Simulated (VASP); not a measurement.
# MoSe2: GW quasiparticle gap, part 2 of 3

Aim: the quasiparticle gap of MoSe2, and what it costs to get it. The cell has space group P6_3/mmc. The start is a cell from a database of measured crystal structures.

VASP 6.6.1, plane waves and PAW; the level of theory is named at each step.

Still holding for the runs below: This run has no spin polarisation, although Mo can carry a moment.

So far, gap on the k-mesh (eV): step 2 (empty bands) 0.880.

The database entry behind the starting cell has ideal inner coordinates that were not refined, so it need not match the best structure at ambient conditions.

### 3. evGW0

This step: evGW0 on PBE, no spin polarisation; plane waves and PAW (Mo_sv_GW, Se_GW) (VASP 6.6.1).

The lowest NBANDSGW levels in G are updated for four passes while W stays fixed, so the result depends less on the starting levels.

INCAR

```
SYSTEM = MoSe2
PREC = Accurate
ENCUT = 370
ISMEAR = 0
SIGMA = 0.01
LREAL = .FALSE.
GGA = PE
NBANDS = 608
LASPH = .TRUE.
ALGO = EVGW0
NELMGW = 4
ENCUTGW = 170
NOMEGA = 48
PRECFOCK = Fast
NBANDSGW = 40
LWAVE = .FALSE.
LCHARG = .FALSE.
```

POSCAR

```
MoSe2
1.0
    3.2880000000      0.0000000000      0.0000000000
   -1.6440000000      2.8474915276      0.0000000000
    0.0000000000      0.0000000000     12.9000000000
Mo Se
2 4
Direct
    0.3333333333      0.6666666667      0.2500000000
    0.6666666667      0.3333333333      0.7500000000
    0.3333333333      0.6666666667      0.6250000000
    0.6666666667      0.3333333333      0.1250000000
    0.3333333333      0.6666666667      0.8750000000
    0.6666666667      0.3333333333      0.3750000000
```

KPOINTS

```
Automatic mesh
0
Gamma
6 6 1
0 0 0
```

Potentials, in the order of the species: Mo_sv_GW and Se_GW (PBE family, release 64).

Command:

```bash
> mpirun -np 8 vasp_std
```

Output:

```text
[banner, memory and clock lines left out]
running    8 mpi-ranks, on    1 nodes
 distrk:  each k-point on    8 cores,    1 groups
 distr:  one band on    1 cores,    8 groups

 POSCAR found type information on POSCAR MoSe
 POSCAR found :  2 types and       6 ions
 [... a notice as in an earlier step ...]

|                                                                             |
|           W    W    AA    RRRRR   N    N  II  N    N   GGGG   !!!           |
|           W    W   A  A   R    R  NN   N  II  NN   N  G    G  !!!           |
|           W    W  A    A  R    R  N N  N  II  N N  N  G       !!!           |
|           W WW W  AAAAAA  RRRRR   N  N N  II  N  N N  G  GGG   !            |
|           WW  WW  A    A  R   R   N   NN  II  N   NN  G    G                |
|           W    W  A    A  R    R  N    N  II  N    N   GGGG   !!!           |
|                                                                             |
|     The default for ENCUTGWSOFT is different in this version of VASP.       |
|     please manually set ENCUTGWSOFT =170 in the INCAR file.                 |
|                                                                             |

 LDA part: xc-table for (Slater+PW92), standard interpolation
 found WAVECAR, reading the header
 POSCAR, INCAR and KPOINTS ok, starting setup
 FFT: planning ... GRIDC
 FFT: planning ... GRID_SOFT
 FFT: planning ... GRID
 reading WAVECAR
 the WAVECAR file was read successfully
 initial charge from wavefunction
 available memory per node:    105.79 GB, setting MAXMEM to    108331

 The Fermi energy was updated, please check that it is located mid-gap
 values below the HOMO (VB) or above the LUMO (CB) will cause erroneous energies
 E-fermi :   6.9901

 calculate exact exchange contribution
 the WAVEDER file was read successfully
|                                                                             |
|           W    W    AA    RRRRR   N    N  II  N    N   GGGG   !!!           |
|           W    W   A  A   R    R  NN   N  II  NN   N  G    G  !!!           |
|           W    W  A    A  R    R  N N  N  II  N N  N  G       !!!           |
|           W WW W  AAAAAA  RRRRR   N  N N  II  N  N N  G  GGG   !            |
|           WW  WW  A    A  R   R   N   NN  II  N   NN  G    G                |
|           W    W  A    A  R    R  N    N  II  N    N   GGGG   !!!           |
|                                                                             |
|     Automatic setting of frequency mesh for GW failed. Frequency mesh       |
|     properly not suitable for determining QP energies. Consider             |
|     increasing number of kpoints.                                           |
|                                                                             |

energies w=
    0.000    0.000    0.909    0.000    1.814    0.000    2.712    0.000
    3.600    0.000    4.475    0.000    5.335    0.000    6.181    0.000
    7.011    0.000    7.826    0.000    8.626    0.000    9.413    0.000
   10.188    0.000   10.955    0.000   11.714    0.000   12.470    0.000
   13.223    0.000   13.978    0.000   14.738    0.000   15.506    0.000
   16.286    0.000   17.082    0.000   17.899    0.000   18.742    0.000
   19.617    0.000   20.529    0.000   21.488    0.000   22.502    0.000
   23.582    0.000   24.739    0.000   25.989    0.000   27.352    0.000
   28.848    0.000   30.509    0.000   32.370    0.000   34.478    0.000
   36.897    0.000   39.709    0.000   43.030    0.000   47.020    0.000
   51.918    0.000   58.076    0.000   66.059    0.000   76.818    0.000
   92.084    0.000  115.390    0.000  155.228    0.000  238.458    0.000
 responsefunction array rank=     624
 LDA part: xc-table for (Slater+PW92), standard interpolation

 min. memory requirement per mpi rank    563.3 MB, per node   4506.2 MB

 allocating   6 responsefunctions rank=   624
 shmem allocating  48 responsefunctions rank=   624
 response function shared by NCSHMEM nodes    1
 Doing            6  frequencies on each core in blocks of           48
NQ=   1    0.0000    0.0000    0.0000,
|.........|.........|.........|.........|.........|.........|.........|.........
 performed       1429000 updates of chi_q(r,r)
[... 19 lines left out ...]
 performed      13829000 updates of chi_q(r,r)
 total number of BLAS operations      41107.49 Gflops
NQ=   7    0.3333    0.3333    0.0000,
|.........|.........|.........|.........|.........|.........|.........|.........
 performed      15502000 updates of chi_q(r,r)
 total number of BLAS operations      45548.47 Gflops
 resolving degeneracies of screened two electron integrals

 calculate QP shifts <psi_nk| G(iteration)W_0 |psi_nk>: iteration 1
 allocating   6 responsefunctions rank=   624
 shmem allocating  48 responsefunctions rank=   624
 response function shared by NCSHMEM nodes    1
 Doing            6  frequencies on each core in blocks of           48
NQ=   1    0.0000    0.0000    0.0000,
|.........|.........|.........|.........|.........|.........|.........|.........
 performed       1429000 updates of chi_q(r,r)
 total number of BLAS operations       4326.85 Gflops
NQ=   2    0.1667    0.0000    0.0000,
|.........|.........|.........|.........|.........|.........|.........|.........
 performed       3977000 updates of chi_q(r,r)
 total number of BLAS operations      12063.81 Gflops
NQ=   3    0.3333    0.0000    0.0000,
|.........|.........|.........|.........|.........|.........|.........|.........
 performed       6525000 updates of chi_q(r,r)
 total number of BLAS operations      19700.63 Gflops
NQ=   4    0.5000   -0.0000    0.0000,
|.........|.........|.........|.........|.........|.........|.........|.........
 performed       8441000 updates of chi_q(r,r)
 total number of BLAS operations      25109.98 Gflops
NQ=   5    0.1667    0.1667    0.0000,
|.........|.........|.........|.........|.........|.........|.........|.........
 performed      10989000 updates of chi_q(r,r)
 total number of BLAS operations      32872.09 Gflops
NQ=   6    0.3333    0.1667    0.0000,
|.........|.........|.........|.........|.........|.........|.........|.........
 performed      13829000 updates of chi_q(r,r)
 total number of BLAS operations      41107.49 Gflops
NQ=   7    0.3333    0.3333    0.0000,
|.........|.........|.........|.........|.........|.........|.........|.........
 performed      15502000 updates of chi_q(r,r)
 total number of BLAS operations      45548.47 Gflops
 resolving degeneracies of screened two electron integrals

 calculate QP shifts <psi_nk| G(iteration)W_0 |psi_nk>: iteration 2
 allocating   6 responsefunctions rank=   624
 shmem allocating  48 responsefunctions rank=   624
 response function shared by NCSHMEM nodes    1
 Doing            6  frequencies on each core in blocks of           48
NQ=   1    0.0000    0.0000    0.0000,
|.........|.........|.........|.........|.........|.........|.........|.........
 performed       1429000 updates of chi_q(r,r)
 total number of BLAS operations       4326.85 Gflops
NQ=   2    0.1667    0.0000    0.0000,
|.........|.........|.........|.........|.........|.........|.........|.........
 performed       3977000 updates of chi_q(r,r)
 total number of BLAS operations      12063.81 Gflops
NQ=   3    0.3333    0.0000    0.0000,
|.........|.........|.........|.........|.........|.........|.........|.........
 performed       6525000 updates of chi_q(r,r)
 total number of BLAS operations      19700.63 Gflops
NQ=   4    0.5000   -0.0000    0.0000,
|.........|.........|.........|.........|.........|.........|.........|.........
 performed       8441000 updates of chi_q(r,r)
 total number of BLAS operations      25109.98 Gflops
NQ=   5    0.1667    0.1667    0.0000,
|.........|.........|.........|.........|.........|.........|.........|.........
 performed      10989000 updates of chi_q(r,r)
 total number of BLAS operations      32872.09 Gflops
NQ=   6    0.3333    0.1667    0.0000,
|.........|.........|.........|.........|.........|.........|.........|.........
 performed      13829000 updates of chi_q(r,r)
 total number of BLAS operations      41107.49 Gflops
NQ=   7    0.3333    0.3333    0.0000,
|.........|.........|.........|.........|.........|.........|.........|.........
 performed      15502000 updates of chi_q(r,r)
 total number of BLAS operations      45548.47 Gflops
 resolving degeneracies of screened two electron integrals

 calculate QP shifts <psi_nk| G(iteration)W_0 |psi_nk>: iteration 3
 allocating   6 responsefunctions rank=   624
 shmem allocating  48 responsefunctions rank=   624
 response function shared by NCSHMEM nodes    1
 Doing            6  frequencies on each core in blocks of           48
NQ=   1    0.0000    0.0000    0.0000,
|.........|.........|.........|.........|.........|.........|.........|.........
 performed       1429000 updates of chi_q(r,r)
 total number of BLAS operations       4326.85 Gflops
NQ=   2    0.1667    0.0000    0.0000,
|.........|.........|.........|.........|.........|.........|.........|.........
 performed       3977000 updates of chi_q(r,r)
 total number of BLAS operations      12063.81 Gflops
NQ=   3    0.3333    0.0000    0.0000,
|.........|.........|.........|.........|.........|.........|.........|.........
 performed       6525000 updates of chi_q(r,r)
 total number of BLAS operations      19700.63 Gflops
NQ=   4    0.5000   -0.0000    0.0000,
|.........|.........|.........|.........|.........|.........|.........|.........
 performed       8441000 updates of chi_q(r,r)
 total number of BLAS operations      25109.98 Gflops
NQ=   5    0.1667    0.1667    0.0000,
|.........|.........|.........|.........|.........|.........|.........|.........
 performed      10989000 updates of chi_q(r,r)
 total number of BLAS operations      32872.09 Gflops
NQ=   6    0.3333    0.1667    0.0000,
|.........|.........|.........|.........|.........|.........|.........|.........
 performed      13829000 updates of chi_q(r,r)
 total number of BLAS operations      41107.49 Gflops
NQ=   7    0.3333    0.3333    0.0000,
|.........|.........|.........|.........|.........|.........|.........|.........
 performed      15502000 updates of chi_q(r,r)
 total number of BLAS operations      45548.47 Gflops
 resolving degeneracies of screened two electron integrals

 calculate QP shifts <psi_nk| G(iteration)W_0 |psi_nk>: iteration 4
 entering main loop
```

Elapsed: 32 min, on 8 MPI ranks of AMD EPYC 7R43, shared host; peak memory 4.8 GiB.

From OUTCAR (step 3):

```text
 Found      7 irreducible k-points:

   k-points           NKPTS =      7   k-points in BZ     NKDIM =     36   number of bands    NBANDS=    608

   NELECT =      52.0000    total number of electrons

 E-fermi :   6.9901

 QP shifts <psi_nk| G(iteration)W_0 |psi_nk>: iteration 1
 for sc-GW calculations column KS-energies equals QP-energies in previous step
 and V_xc(KS)=  KS-energies - (<T + V_ion + V_H > + <T+V_H+V_ion>^1  + <V_x>^1)
 k-point   1 :       0.0000    0.0000    0.0000
  band No.  KS-energies  QP-energies   sigma(KS)   V_xc(KS)     V^pw_x(r,r')   Z            occupation Imag(sigma)
    ...
     23       4.7126       4.4487     -16.1725     -15.8232     -17.2191       0.7553       2.0000       0.2419
     24       5.4633       5.2417     -15.2548     -14.9597     -16.0409       0.7509       2.0000       0.2218
     25       5.6723       5.0267     -13.4872     -12.6506     -14.8337       0.7716       2.0000       0.2374
     26       6.5498       6.3925     -16.1458     -15.9359     -16.3927       0.7496       2.0000       0.1448
     27       8.9552       9.2275     -14.2438     -14.6007     -10.2038       0.7631       0.0000      -0.2817
     28       8.9552       9.2275     -14.2438     -14.6007     -10.2038       0.7631       0.0000      -0.2817
     29       9.0060       9.2692     -14.1621     -14.5071     -10.0804       0.7632       0.0000      -0.2870
     30       9.0060       9.2692     -14.1621     -14.5071     -10.0804       0.7632       0.0000      -0.2870
    ...

 k-point   2 :       0.1667    0.0000    0.0000
  band No.  KS-energies  QP-energies   sigma(KS)   V_xc(KS)     V^pw_x(r,r')   Z            occupation Imag(sigma)
    ...
     23       4.7408       4.1697     -13.7681     -13.0249     -15.1746       0.7684       2.0000       0.2585
     24       5.4331       5.2352     -15.5723     -15.3081     -16.3886       0.7491       2.0000       0.2253
     25       5.7082       5.0894     -13.5149     -12.7140     -14.8069       0.7727       2.0000       0.2291
     26       5.8653       5.6720     -15.7144     -15.4572     -16.3109       0.7515       2.0000       0.1909
     27       8.1456       8.3990     -14.1089     -14.4426     -10.0904       0.7594       0.0000      -0.2764
     28       8.3995       8.7693     -14.7326     -15.2167     -10.6223       0.7638       0.0000      -0.2629
     29       8.6891       8.9325     -14.4405     -14.7617     -10.4229       0.7579       0.0000      -0.2996
     30       8.7286       9.0196     -14.8761     -15.2622     -10.6698       0.7536       0.0000      -0.3228
    ...

 k-point   3 :       0.3333    0.0000    0.0000
  band No.  KS-energies  QP-energies   sigma(KS)   V_xc(KS)     V^pw_x(r,r')   Z            occupation Imag(sigma)
    ...
     23       4.7638       4.2506     -14.3594     -13.6845     -15.8794       0.7605       2.0000       0.2789
     24       4.8748       4.5390     -14.9550     -14.5113     -16.1355       0.7568       2.0000       0.2602
     25       4.8748       4.5390     -14.9550     -14.5113     -16.1355       0.7568       2.0000       0.2602
     26       5.0921       4.8653     -15.3069     -15.0054     -16.2614       0.7521       2.0000       0.2446
     27       7.8235       8.1735     -15.1898     -15.6568     -11.0543       0.7493       0.0000      -0.2794
     28       8.0236       8.3992     -15.7926     -16.2950     -11.7535       0.7476       0.0000      -0.2739
     29       8.1848       8.5567     -15.8344     -16.3321     -11.7375       0.7471       0.0000      -0.2847
     30       8.5479       8.9284     -15.8495     -16.3592     -11.4609       0.7466       0.0000      -0.3333
    ...

 QP shifts <psi_nk| G(iteration)W_0 |psi_nk>: iteration 2
 k-point   1 :       0.0000    0.0000    0.0000
  band No. old QP-enery  QP-energies   sigma(KS)   T+V_ion+V_H  V^pw_x(r,r')   Z            occupation Imag(sigma)
    ...
     23       4.4487       4.3899     -16.1644      20.5357     -17.2191       0.7597       2.0000       0.2382
     24       5.2417       5.2089     -15.2247      20.4230     -16.0409       0.7560       2.0000       0.2269
     25       5.0267       4.9324     -13.4180      18.3229     -14.8337       0.7736       2.0000       0.2489
     26       6.3925       6.3689     -16.1246      22.4858     -16.3927       0.7544       2.0000       0.1503
     27       9.2275       9.2542     -14.2935      23.5559     -10.2038       0.7656       0.0000      -0.2835
     28       9.2275       9.2542     -14.2935      23.5559     -10.2038       0.7656       0.0000      -0.2835
     29       9.2692       9.2961     -14.2087      23.5130     -10.0804       0.7661       0.0000      -0.2879
     30       9.2692       9.2961     -14.2087      23.5130     -10.0804       0.7661       0.0000      -0.2879
    ...

 QP shifts <psi_nk| G(iteration)W_0 |psi_nk>: iteration 3
 k-point   1 :       0.0000    0.0000    0.0000
  band No. old QP-enery  QP-energies   sigma(KS)   T+V_ion+V_H  V^pw_x(r,r')   Z            occupation Imag(sigma)
    ...
     23       4.3899       4.3773     -16.1625      20.5357     -17.2191       0.7603       2.0000       0.2380
     24       5.2089       5.2021     -15.2231      20.4230     -16.0409       0.7564       2.0000       0.2270
     25       4.9324       4.9165     -13.4111      18.3229     -14.8337       0.7740       2.0000       0.2501
     26       6.3689       6.3634     -16.1242      22.4858     -16.3927       0.7559       2.0000       0.1505
     27       9.2542       9.2551     -14.3005      23.5559     -10.2038       0.7660       0.0000      -0.2838
     28       9.2542       9.2551     -14.3005      23.5559     -10.2038       0.7660       0.0000      -0.2838
     29       9.2961       9.2970     -14.2157      23.5130     -10.0804       0.7666       0.0000      -0.2882
     30       9.2961       9.2970     -14.2157      23.5130     -10.0804       0.7666       0.0000      -0.2882
    ...

 QP shifts <psi_nk| G(iteration)W_0 |psi_nk>: iteration 4
 k-point   1 :       0.0000    0.0000    0.0000
  band No. old QP-enery  QP-energies   sigma(KS)   T+V_ion+V_H  V^pw_x(r,r')   Z            occupation Imag(sigma)
    ...
     23       4.3773       4.3745     -16.1621      20.5357     -17.2191       0.7603       2.0000       0.2380
     24       5.2021       5.2005     -15.2231      20.4230     -16.0409       0.7566       2.0000       0.2270
     25       4.9165       4.9134     -13.4103      18.3229     -14.8337       0.7741       2.0000       0.2502
     26       6.3634       6.3619     -16.1244      22.4858     -16.3927       0.7560       2.0000       0.1505
     27       9.2551       9.2545     -14.3016      23.5559     -10.2038       0.7660       0.0000      -0.2838
     28       9.2551       9.2545     -14.3016      23.5559     -10.2038       0.7660       0.0000      -0.2838
     29       9.2970       9.2964     -14.2168      23.5130     -10.0804       0.7666       0.0000      -0.2882
     30       9.2970       9.2964     -14.2168      23.5130     -10.0804       0.7666       0.0000      -0.2882
    ...

[... 8 parts as in an earlier step ...]

[... 22 further parts left out ...]
```

This step gave:

```
quasiparticle gap on the mesh                 : 1.350 eV
smallest direct quasiparticle gap on the mesh : 1.926 eV
gap of the starting orbitals on the mesh      : 0.8805 eV
```

QP gap by iteration, by row:

```csv
iteration,gap (eV),direct gap (eV)
1,1.293,1.864
2,1.343,1.919
3,1.349,1.925
4,1.35,1.926
```

GW takes the gap from 0.880 to 1.350 eV. Spin-orbit coupling is left out. The value holds for 608 bands, ENCUTGW = 170 eV and this mesh, and isn't shown to be converged in them. VASP warns that the automatic setting of its frequency mesh failed and advises more k points, so the value is in doubt.

### A fault in the set-up: too few frequencies

One thing was left open. The log of the run of step 3 says:

```text
|     Automatic setting of frequency mesh for GW failed. Frequency mesh       |
|     properly not suitable for determining QP energies. Consider             |
|     increasing number of kpoints.                                           |
```

With NOMEGA = 48 and the range left to VASP, the grid reaches 238 eV, and near 10 eV its points lie 0.78 eV apart. Its first step, 0.91 eV, is too large beside a starting gap of 0.88 eV. The warning suggests more k points, but the grid itself can be refined on the same mesh. A coarse grid also brings a wide broadening, because the default CSHIFT goes as OMEGAMAX/NOMEGA, and that shifts the quasiparticle levels.

The rerun takes more frequencies, sets the end of the grid's dense part (OMEGAMAX), and fixes CSHIFT so that grid and broadening can be tested one at a time. After a fresh ground state and empty bands, the GW step runs with these changes:

```diff
-NOMEGA = 48
+NOMEGA = 384
+MAXMEM = 1400
+OMEGAMAX = 30
+CSHIFT = 0.2
```

MAXMEM only caps each rank's memory. Started by `mpirun -np 32 vasp_std`, it gives these band edges in OUTCAR:

```text
 k-point   1 :       0.0000    0.0000    0.0000
  band No. old QP-enery  QP-energies   sigma(KS)   T+V_ion+V_H  V^pw_x(r,r')   Z            occupation Imag(sigma)
    ...
     26       6.4020       6.4007     -16.0856      22.4858     -16.3927       0.7373       2.0000       0.0046
    ...
 k-point   5 :       0.1667    0.1667    0.0000
  band No. old QP-enery  QP-energies   sigma(KS)   T+V_ion+V_H  V^pw_x(r,r')   Z            occupation Imag(sigma)
    ...
     27       7.6109       7.6105     -14.2484      21.8588     -10.3437       0.7472       0.0000      -0.0504
```

The series that tests it:

| run | NOMEGA | OMEGAMAX (eV) | CSHIFT (eV) | spacing near 10 eV (eV) | grid warning | gap (eV) | wall time |
| --- | --- | --- | --- | --- | --- | --- | --- |
| first run | 48 | default | default | 0.78 | yes | 1.350 | 32 min |
| the same again | 48 | default | default | 0.78 | yes | 1.351 | 21 min |
| test | 192 | 30 | 0.4 | 0.30 | no | 1.223 | 30 min |
| test | 192 | 30 | 0.2 | 0.30 | no | 1.212 | 30 min |
| rerun | 384 | 30 | 0.2 | 0.15 | no | 1.210 | 41 min |

Doubling the grid from 192 to 384 points moves the gap by 2 meV, and the warning is gone. Halving the broadening from 0.4 to 0.2 eV moves it by 12 meV. So the frequency integration is now good to about 0.02 eV. Differences are taken before rounding. The first run was on 8 MPI ranks of AMD EPYC 7R43 (Zen 3), shared host. The new runs used another build of VASP 6.6.1, on 32 MPI ranks of AMD EPYC (Zen 3) in a virtual machine, shared host.

The quasiparticle gap on this mesh is 1.21 eV, not 1.35 eV: the first grid put it 0.14 eV (12 %) too high. The GW correction to the starting gap is +0.33 eV in place of +0.47 eV. The smallest direct gap goes from 1.93 to 1.79 eV. Any other number above that rests on the quasiparticle levels is still that of the coarse grid. Convergence in the bands, the response cutoff and the k mesh is a separate matter, which this test doesn't settle.

[end of part 2 of 3]

[Lines on the potential files, build, host, timing and source positions are cut from VASP's logs without a mark.]

[Logs are printed without paths, hosts, clocks, repeated set-up lines and the standing remarks that a program may print on its own settings, such as how far it seeks lower states.]

[Hosts, paths, dates, database ids (printed as entryN), source tags and the programs' standing remarks are cut or masked in the printed files.]

[Pressures printed for these runs are not shown converged in the cutoff: they can be off by several GPa and have the wrong sign.]

[In band tables of VASP the shares of atoms and orbitals are scaled to a sum of 1 inside the atoms' spheres.]
